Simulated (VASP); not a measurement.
# Cu2O: band edges, masses and strain, part 8 of 8

Aim: the gap of Cu2O, the masses at its band edges and their response to strain. The start is a cell from a database of measured crystal structures.

VASP 6.6.1, plane waves and PAW; the level of theory is named at each step.

So far, least gap on mesh and path (eV): step 3 (bands on a dense mesh) 0.491; step 6 (bands on the mesh of the strain series) 0.491; step 8 (bands of the strained cell, strain hydrostatic -0.5 %) 0.525; step 10 (bands of the strained cell, strain hydrostatic 0.5 %) 0.457; step 14 (bands of the strained cell, strain along x 0.5 %) 0.475.

The database entry behind the starting cell differs from later determinations by our own check (0.1 to 0.3 % short, probably kX units), so it need not match the best structure at ambient conditions.

## 17. Bands with HSE06

This step: HSE06; plane waves and PAW (Cu, O) (VASP 6.6.1).

A quarter of screened exact exchange corrects much of the semilocal gap error; its cost forces a coarser mesh.

INCAR reads:

```
SYSTEM = Cu2O
PREC = Accurate
ENCUT = 520
EDIFF = 1E-06
NELM = 100
ISMEAR = 0
SIGMA = 0.02
LREAL = .FALSE.
ALGO = Normal
LHFCALC = .TRUE.
AEXX = 0.25
GGA = PE
HFSCREEN = 0.2
LASPH = .TRUE.
NBANDS = 34
PRECFOCK = Fast
LORBIT = 11
LWAVE = .FALSE.
LCHARG = .FALSE.
KPAR = 4
ISIF = 2
```

POSCAR reads:

```
Cu2O
1.0
    4.2600000000      0.0000000000      0.0000000000
    0.0000000000      4.2600000000      0.0000000000
    0.0000000000      0.0000000000      4.2600000000
Cu O
4 2
Direct
    0.2500000000      0.2500000000      0.2500000000
    0.2500000000      0.7500000000      0.7500000000
    0.7500000000      0.7500000000      0.2500000000
    0.7500000000      0.2500000000      0.7500000000
    0.0000000000      0.0000000000      0.0000000000
    0.5000000000      0.5000000000      0.5000000000
```

KPOINTS reads:

```
Automatic mesh
0
Gamma
4 4 4
0 0 0
```

KPOINTS_OPT reads:

```
Line mode
8
Line-mode
Reciprocal
  0.00000000   0.00000000   0.00000000 GAMMA
  0.00000000   0.50000000   0.00000000 X

  0.00000000   0.50000000   0.00000000 X
  0.50000000   0.50000000   0.00000000 M

  0.50000000   0.50000000   0.00000000 M
  0.00000000   0.00000000   0.00000000 GAMMA

  0.00000000   0.00000000   0.00000000 GAMMA
  0.50000000   0.50000000   0.50000000 R

  0.50000000   0.50000000   0.50000000 R
  0.00000000   0.50000000   0.00000000 X

  0.50000000   0.50000000   0.00000000 M
  0.50000000   0.50000000   0.50000000 R
```

The projector-augmented-wave data sets are Cu and O (PBE family, release 64).

The run starts from files that an earlier step left in the folder.

Launch:

```bash
> mpirun -np 4 vasp_std
```

Log:

```text
[banner, memory and clock lines left out]
running    4 mpi-ranks, on    1 nodes
 distrk:  each k-point on    1 cores,    4 groups
 distr:  one band on    1 cores,    1 groups

 POSCAR found type information on POSCAR CuO
 POSCAR found :  2 types and       6 ions
 LDA part: xc-table for (Slater+PW92), standard interpolation
 found WAVECAR, reading the header
 POSCAR, INCAR and KPOINTS ok, starting setup
 FFT: planning ... GRIDC
 FFT: planning ... GRID_SOFT
 FFT: planning ... GRID
 reading WAVECAR
 the WAVECAR file was read successfully
 initial charge from wavefunction
 entering main loop
       N       E                     dE             d eps       ncg     rms          rms(c)
DAV:   1    -0.319846882736E+02   -0.31985E+02   -0.29899E+00  1060   0.383E+01    0.391E+00
DAV:   2    -0.316694302839E+02    0.31526E+00   -0.20586E+00   850   0.318E+01    0.628E-01
DAV:   3    -0.317179551531E+02   -0.48525E-01   -0.85044E-02  1048   0.369E+00    0.614E-01
DAV:   4    -0.317116031617E+02    0.63520E-02   -0.46473E-02   836   0.478E+00    0.286E-01
DAV:   5    -0.317119655323E+02   -0.36237E-03   -0.35656E-03  1036   0.941E-01    0.173E-01
DAV:   6    -0.317117895127E+02    0.17602E-03   -0.10269E-03   952   0.654E-01    0.884E-02
DAV:   7    -0.317117595481E+02    0.29965E-04   -0.20456E-04   916   0.264E-01    0.505E-02
DAV:   8    -0.317117459439E+02    0.13604E-04   -0.30593E-05   984   0.105E-01    0.317E-02
DAV:   9    -0.317117424922E+02    0.34517E-05   -0.11198E-05   878   0.428E-02    0.200E-02
DAV:  10    -0.317117412550E+02    0.12372E-05   -0.59481E-07   370   0.156E-02    0.121E-02
DAV:  11    -0.317117408967E+02    0.35831E-06   -0.15573E-06   364   0.183E-02
   1 F= -.31711741E+02 E0= -.31711741E+02  d E =-.369543E-30
 Start KPOINTS_OPT (optional k-point list driver)
k-point batch [1-10\48]
       N       E                     dE             ncg
DAV:   1     0.597700436815E+04   -0.13711E+04      680
DAV:   2     0.468608385501E+03   -0.55084E+04      680
DAV:   3    -0.463155057518E+03   -0.93176E+03      918
DAV:   4    -0.554691792867E+03   -0.91537E+02     1012
DAV:   5    -0.557235679640E+03   -0.25439E+01     1038
DAV:   6    -0.557268202256E+03   -0.32523E-01     1048
DAV:   7    -0.557268502313E+03   -0.30006E-03     1032
DAV:   8    -0.557268506210E+03   -0.38977E-05      616
DAV:   9    -0.557268506379E+03   -0.16859E-06      544
[...]
k-point batch [41-48\48]
       N       E                     dE             ncg
DAV:   1     0.682637227976E+04   -0.10662E+05      544
DAV:   2     0.240477911941E+04   -0.44216E+04      546
DAV:   3     0.168900169929E+04   -0.71578E+03      706
DAV:   4     0.161443909900E+04   -0.74563E+02      800
DAV:   5     0.161187578736E+04   -0.25633E+01      732
DAV:   6     0.161183199148E+04   -0.43796E-01      708
DAV:   7     0.161183078974E+04   -0.12017E-02      714
DAV:   8     0.161183075766E+04   -0.32080E-04      582
DAV:   9     0.161183075702E+04   -0.63406E-06      418
```

It took 36 min on 4 MPI ranks of AMD EPYC 9R45, shared host; peak memory 1.3 GiB.

From OUTCAR (step 17):

```text
   k-points           NKPTS =     10   k-points in BZ     NKDIM =     64   number of bands    NBANDS=     34

   NELECT =      56.0000    total number of electrons

  exchange ACFDT corr.  =         0.00000000  see jH, gK, PRB 81, 115126

 E-fermi :   3.9168

 k-point     1 :       0.0000    0.0000    0.0000
  band No.  band energies     occupation
    ...
     24       1.4874      2.00000
     25       1.4874      2.00000
     26       3.7586      2.00000
     27       3.7586      2.00000
     28       3.7586      2.00000
     29       5.8008      0.00000
     30       6.2791      0.00000
     31       6.2791      0.00000
     32      13.8750      0.00000
     33      13.8750      0.00000
    ...

  Total        1.2637612      1.2637612      1.2637612      0.0000000     -0.0000000      0.0000000
  in kB       26.1906814     26.1906814     26.1906814      0.0000000     -0.0000000      0.0000000
  external PRESSURE =      26.1906814 kB  Pullay stress =       0.0000000 kB

 POSITION                                       TOTAL-FORCE (eV/Angst)
 -----------------------------------------------------------------------------------
      1.06500      1.06500      1.06500        -0.000000     -0.000000      0.000000
      1.06500      3.19500      3.19500        -0.000000     -0.000000      0.000000
      3.19500      3.19500      1.06500         0.000000      0.000000      0.000000
      3.19500      1.06500      3.19500        -0.000000     -0.000000     -0.000000
      0.00000      0.00000      0.00000        -0.000000     -0.000000      0.000000
      2.13000      2.13000      2.13000        -0.000000     -0.000000      0.000000
 -----------------------------------------------------------------------------------
    total drift:                                0.000010      0.000016      0.000011

  FREE ENERGIE OF THE ION-ELECTRON SYSTEM (eV)
  ---------------------------------------------------
  free  energy   TOTEN  =       -31.7117408967 eV

  energy  without entropy=      -31.7117408967  energy(sigma->0) =      -31.71174090

[... 8 parts as in an earlier step ...]

[... 8 further parts left out ...]
```

This step gave:

| Item | Value |
| --- | --- |
| SCF cycles | 11 |
| free energy (TOTEN) | -31.71 eV |
| Fermi energy | 3.917 eV |
| pressure | 2.619 GPa |
| least gap on mesh and path | 2.042 eV |
| least direct gap on mesh and path | 2.042 eV |

Electronic bands along the path, in eV, zero at the valence-band top; v1 is the highest filled band, c1 the lowest empty one:

```
          point     v4     v3     v2     v1    c1    c2    c3     c4
              Γ  -2.27   0.00   0.00   0.00  2.04  2.52  2.52  10.12
0.43 of the way  -2.27  -1.21  -0.10  -0.10  2.47  3.21  3.76   9.10
              X  -1.73  -1.73  -0.32  -0.32  3.85  3.85  5.67   5.67
0.57 of the way  -1.79  -1.79  -0.56  -0.56  3.72  3.72  5.48   5.48
              M  -1.76  -1.76  -0.70  -0.70  3.40  3.40  5.53   5.53
0.57 of the way  -2.11  -1.34  -0.56  -0.19  2.82  3.80  4.33   7.62
              Γ  -2.27   0.00   0.00   0.00  2.04  2.52  2.52  10.12
0.57 of the way  -1.79  -1.04  -1.04  -0.55  3.67  4.65  4.65   6.00
              R  -0.91  -0.77  -0.77  -0.77  3.86  3.86  3.86   6.83
0.57 of the way  -1.84  -1.57  -0.62  -0.56  3.84  4.37  4.68   6.14
              X  -1.73  -1.73  -0.32  -0.32  3.85  3.85  5.67   5.67
      jump to M  -1.76  -1.76  -0.70  -0.70  3.40  3.40  5.53   5.53
0.43 of the way  -1.36  -1.36  -0.76  -0.75  3.12  4.87  4.98   4.98
              R  -0.91  -0.77  -0.77  -0.77  3.86  3.86  3.86   6.83
```

Of the projections kept (Cu, O), the largest for each band there; the rest of the weight can lie on other orbitals:

```
point       v4       v3       v2       v1       c1       c2       c3       c4
    Γ  Cu 1.00  Cu 0.86  Cu 0.86  Cu 0.86  Cu 0.86  Cu 1.00  Cu 1.00  Cu 0.64
    X  Cu 0.79  Cu 0.79  Cu 0.86  Cu 0.86  Cu 0.65  Cu 0.65  Cu 1.00  Cu 1.00
    M  Cu 0.79  Cu 0.79  Cu 0.86  Cu 0.86  Cu 0.89  Cu 0.89  Cu 0.53  Cu 0.53
    Γ  Cu 1.00  Cu 0.86  Cu 0.86  Cu 0.86  Cu 0.86  Cu 1.00  Cu 1.00  Cu 0.64
    R  Cu 0.98  Cu 0.91  Cu 0.91  Cu 0.91  Cu 0.57  Cu 0.57  Cu 0.57  Cu 0.65
    X  Cu 0.79  Cu 0.79  Cu 0.86  Cu 0.86  Cu 0.65  Cu 0.65  Cu 1.00  Cu 1.00
```

At this level the gap is 2.04 eV.

On this path the gap is direct, 2.04 eV, with the valence top at Γ and the conduction bottom at Γ.

## 18. What came out

| Property | Result |
| --- | --- |
| gap, PBEsol | 0.491 eV |
| gap, HSE06 without spin-orbit coupling | 2.04 eV |
| electron masses, over edge bands and x, y, z | 0.93 to 0.93 electron masses |
| hole masses, over edge bands and x, y, z | 0.14 to 3.3 electron masses |
| mean electronic dielectric constant | 9.97 |

**Reading.** In this Pn-3m structure, which need not be the stable phase, the PBEsol gap is 0.49 eV and direct. HSE06, on a coarser mesh, gives 2.04 eV, 1.55 eV more. The two step lengths give masses within 2 % of each other, so the edges are near parabolic along x, y and z; other directions were not tested. The valence top is degenerate by symmetry; spin-orbit coupling, left out here, would split off part of it and change the hole masses, little for light elements. The strain series leaves spin-orbit coupling out, which changes how the degenerate top splits under uniaxial strain, so those slopes would differ with it. Stretching all axes by 0.5 % moves the gap by -34 meV. Where a small direct gap sets a mass, a semilocal functional that makes the gap too small makes the mass too light; phonons, excitons and temperature are left out.

Computed beside measured:

| quantity | measured | PBEsol | HSE06 |
| --- | --- | --- | --- |
| band gap (direct gap) (eV) | 2.17 | 0.49 (-1.68 eV) | 2.04 (-0.13 eV) |

Measured values from arxiv:2103.03167 (2021).

**Verdict.** For the band gap, of the levels listed nearest comes HSE06 (-0.13 eV, good agreement) and farthest PBEsol (-1.68 eV, a clear miss). Zero-point and thermal motion shift the measured gap.

## A fault in the set-up: LASPH was left off and too coarse a k mesh for the dielectric tensor

The run discussed here is shown in an earlier part, not in this one.

The input of the phonon run of Cu2O at PBEsol doesn't set LASPH, which is off by default. Inside the PAW spheres, exchange and correlation then miss part of what the density's non-spherical shape contributes. That usually matters most for d and f shells, such as those of Cu, and VASP doesn't warn of it.

The dielectric tensor of the same run comes from a 6×6×6 mesh. It converges far more slowly with the k mesh than the energy does, because the transitions with the least energy weigh most and often lie in a small part of the zone. VASP doesn't warn of that, so only denser meshes can show it.

The rerun turns LASPH on and has a denser mesh (without the modes, to save time). Changes to INCAR:

```diff
-IBRION = 8
+LASPH = .TRUE.
```

KPOINTS:

```
Automatic mesh
0
Gamma
18 18 18
0 0 0
```

VASP rounds the bands to 36 for these ranks. The runs side by side:

| run | LASPH | k mesh | ε∞ xx | wall time |
| --- | --- | --- | --- | --- |
| first run | off | 6×6×6 | 9.969 | 3.1 min |
| the same again | off | 6×6×6 | 9.969 | 87 s |
| test | on | 9×9×9 | 9.402 | 1.8 min |
| test | on | 12×12×12 | 9.286 | 3.6 min |
| rerun | on | 18×18×18 | 9.247 | 8.7 min |

The last two rows agree within 0.039 in ε∞, so these results are converged in these settings to about that. The first run was on 4 MPI ranks of AMD EPYC 9R45 (Zen 5), shared host. The new runs used another build of VASP 6.6.1, on 16 MPI ranks of AMD EPYC (Zen 4) in a virtual machine, shared host.

ε∞ xx goes from 9.969 to 9.247 (-7.2 %). These values supersede the first ones. Other numbers and conclusions above still rest on the first settings, and may be off too.

[Lines on the potential files, build, host, timing and source positions are cut from VASP's logs without a mark.]

[Logs are printed without paths, hosts, clocks, repeated set-up lines and the standing remarks that a program may print on its own settings, such as how far it seeks lower states.]

[Hosts, paths, dates, database ids (printed as entryN), source tags and the programs' standing remarks are cut or masked in the printed files.]

[In band tables of VASP the shares of atoms and orbitals are scaled to a sum of 1 inside the atoms' spheres.]
